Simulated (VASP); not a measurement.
Crystal: NbAgCl3.

```
Nb Ag Cl
1.0
     4.75062    0.00000    0.00000
     0.00000    4.75062    0.00000
     0.00000    0.00000    4.75062
Nb Ag Cl
1 1 3
Direct
  0.00000 0.00000 0.00000
  0.50000 0.50000 0.50000
  0.00000 0.50000 0.50000
  0.50000 0.00000 0.50000
  0.50000 0.50000 0.00000
```

```yaml
Program: VASP 6.6.1
Task: relaxation of cell and atoms
Functional: PBE
Potentials_or_basis: VASP PAW PBE potentials, release 64 (Nb_sv, Ag, Cl)
Cutoff: 600 eV
k_mesh: 4 × 4 × 4
Occupations: gaussian, width 0.1 eV
Spin: no spin polarisation
```

At the start: pressure 8.6 GPa; volume 21.44 Å³/atom.

Task: How do energy, volume and symmetry change on relaxing?

Result: Over 3 steps the energy falls by 75.6 meV/atom and the volume is 24.67 Å³/atom (+15.1 %); space group Pm-3m (No. 221, to 0.1 Å) before and after.

The path:
| step | energy change (eV) | largest force (eV/Å) | pressure (GPa) | volume (Å³) |
| --- | --- | --- | --- | --- |
| 1 | 0.0000 | 0.0000 | 8.58 | 107.21 |
| 2 | -0.3716 | 0.0000 | -0.82 | 126.03 |
| 3 | -0.3782 | 0.0000 | 0.03 | 123.37 |

Final structure:
```xyz
5
Lattice="4.9782 0.0000 0.0000 0.0000 4.9782 0.0000 0.0000 0.0000 4.9782" Properties=species:S:1:pos:R:3 pbc="T T T"
Nb    0.0000    0.0000    0.0000
Ag    2.4891    2.4891    2.4891
Cl    0.0000    2.4891    2.4891
Cl    2.4891    0.0000    2.4891
Cl    2.4891    2.4891    0.0000
```

Caveat: the volume moved by over 15 % at a fixed basis, so the end points are rough; the highest band isn't always empty, so the run may have too few bands.

Run time: the PBE cell relaxation behind this (5 atoms in its input) took 3.8 min of wall time on one MPI rank of Intel Xeon 8259CL. Launch command: `mpirun -np 1 vasp_std > vasp.out`. The host was shared with other jobs, which can slow a run.

A closer look at the VASP input:

There is a warning in the output of the VASP run above:

```
Your highest band is occupied at some k-points! Unless you are
performing a calculation for an insulator or semiconductor, without
unoccupied bands, you have included TOO FEW BANDS!! Please increase
the parameter NBANDS in file INCAR to ensure that the highest band
is unoccupied at all k-points. It is always recommended to include
a few unoccupied bands to accelerate the convergence of
molecular-dynamics runs (even for insulators or semiconductors),
since the presence of unoccupied bands improves wavefunction
prediction and helps to suppress 'band-crossings'.
```

With 27 bands the highest one wasn't always empty. A run without an empty band can't tell whether further states should be occupied, and if they should, its results are off.

The run was repeated with this line in the INCAR, and nothing else changed:

```
NBANDS = 38
```

The warning no longer appears.

|  | first run | second run |
| --- | --- | --- |
| relaxed volume per atom (Å³) | 24.67 | 24.68 |
| relaxed length of the first cell vector (Å) | 4.978 | 4.978 |

Here the values hardly move, which could only be known by checking.

Both runs used VASP 6.6.1, the later one in a build with local bug fixes. The second took 95 s on one core of an Intel Xeon Platinum 8259CL, on a shared host.
